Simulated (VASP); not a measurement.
A run of VASP 6.6.1 is set up as follows.

INCAR

```
SYSTEM = SbW2
ALGO     = Normal         ! electronic algorithm
EDIFF    = 1E-7           ! SCF threshold, eV
EDIFFG   = -0.02          ! ionic threshold
ENCUT    = 600            ! plane-wave cutoff, eV
GGA      = PE             ! functional
IBRION   = 2              ! ionic algorithm
ISIF     = 3              ! what is computed and relaxed
ISMEAR   = -1             ! smearing method
LASPH    = .TRUE.         ! aspherical terms in the spheres
LCHARG   = .FALSE.        ! write CHGCAR
LREAL    = .FALSE.        ! projectors in reciprocal space
LWAVE    = .FALSE.        ! write WAVECAR
NELM     = 60             ! most SCF steps
NSW      = 60             ! ionic steps
PREC     = Accurate       ! precision mode
PSTRESS  = 200          
SIGMA    = 0.05           ! smearing width, eV
```

Contents of KPOINTS:

```
k-points
0
G
  7 7 7
  0 0 0
```

Contents of POSCAR:

```
SbW2
1.0
    0.0000000000      3.1330100000      3.1330100000
    3.1330100000      0.0000000000      3.1330100000
    3.1330100000      3.1330100000      0.0000000000
Sb W
1 2
Direct
    0.5000000000      0.5000000000      0.5000000000
    0.2500000000      0.2500000000      0.2500000000
    0.7500000000      0.7500000000      0.7500000000
```

Potentials or basis: VASP PAW PBE potentials, release 64 (Sb, W_sv).

The run is started by

```console
$ cat potpaw_PBE.64/Sb/POTCAR potpaw_PBE.64/W_sv/POTCAR > POTCAR
$ mpirun -np 1 vasp_std > vasp.out
```

Q: Estimate the relaxed volume.

A: 18.68 Å³/atom.

Q: What does it give for the space group after relaxing?

A: Fm-3m (No. 225).

Q: Estimate the relaxed cell.

A: a = 4.296 Å, b = 4.296 Å, c = 4.296 Å, α = 60.00°, β = 60.00°, γ = 60.00°.

Step by step:
| step | energy change (eV) | largest force (eV/Å) | pressure (GPa) | volume (Å³) |
| --- | --- | --- | --- | --- |
| 1 | 0.0000 | 0.0000 | 0.23 | 61.51 |
| 2 | 6.9301 | 0.0000 | 156.37 | 41.62 |
| 3 | 0.2399 | 0.0000 | 17.02 | 56.71 |
| 4 | 0.2941 | 0.0000 | 19.15 | 56.23 |
| 5 | 0.3171 | 0.0000 | 20.00 | 56.04 |

Caveat: the cell is relaxed towards a set pressure, so the enthalpy falls and the energy may rise. PBE usually gives volumes a little too large and moduli too small.

Time and hardware: the PBE cell relaxation behind this (3 atoms in its input) needed 78 s of wall time on one MPI rank of Intel Xeon 6975P-C (Granite Rapids). The host was shared, so the time is rough.

Refining the calculation:

There is a warning in the output of the VASP run above:

```
Your highest band is occupied at some k-points! Unless you are
performing a calculation for an insulator or semiconductor, without
unoccupied bands, you have included TOO FEW BANDS!! Please increase
the parameter NBANDS in file INCAR to ensure that the highest band
is unoccupied at all k-points. It is always recommended to include
a few unoccupied bands to accelerate the convergence of
molecular-dynamics runs (even for insulators or semiconductors),
since the presence of unoccupied bands improves wavefunction
prediction and helps to suppress 'band-crossings'.
```

With 20 bands the highest one wasn't always empty. A run without an empty band can't tell whether further states should be occupied, and if they should, its results are off.

So the calculation was run again with this line in the INCAR, and nothing else changed:

```
NBANDS = 28
```

The warning no longer appears.

|  | first run | second run |
| --- | --- | --- |
| relaxed volume per atom (Å³) | 18.68 | 18.68 |
| relaxed length of the first cell vector (Å) | 4.296 | 4.295 |

Here the values hardly move, which could only be known by checking.

Both runs used VASP 6.6.1, the later one in a build with local bug fixes. The second took 143 s on one core of an Intel Xeon Platinum 8259CL, on a shared host.
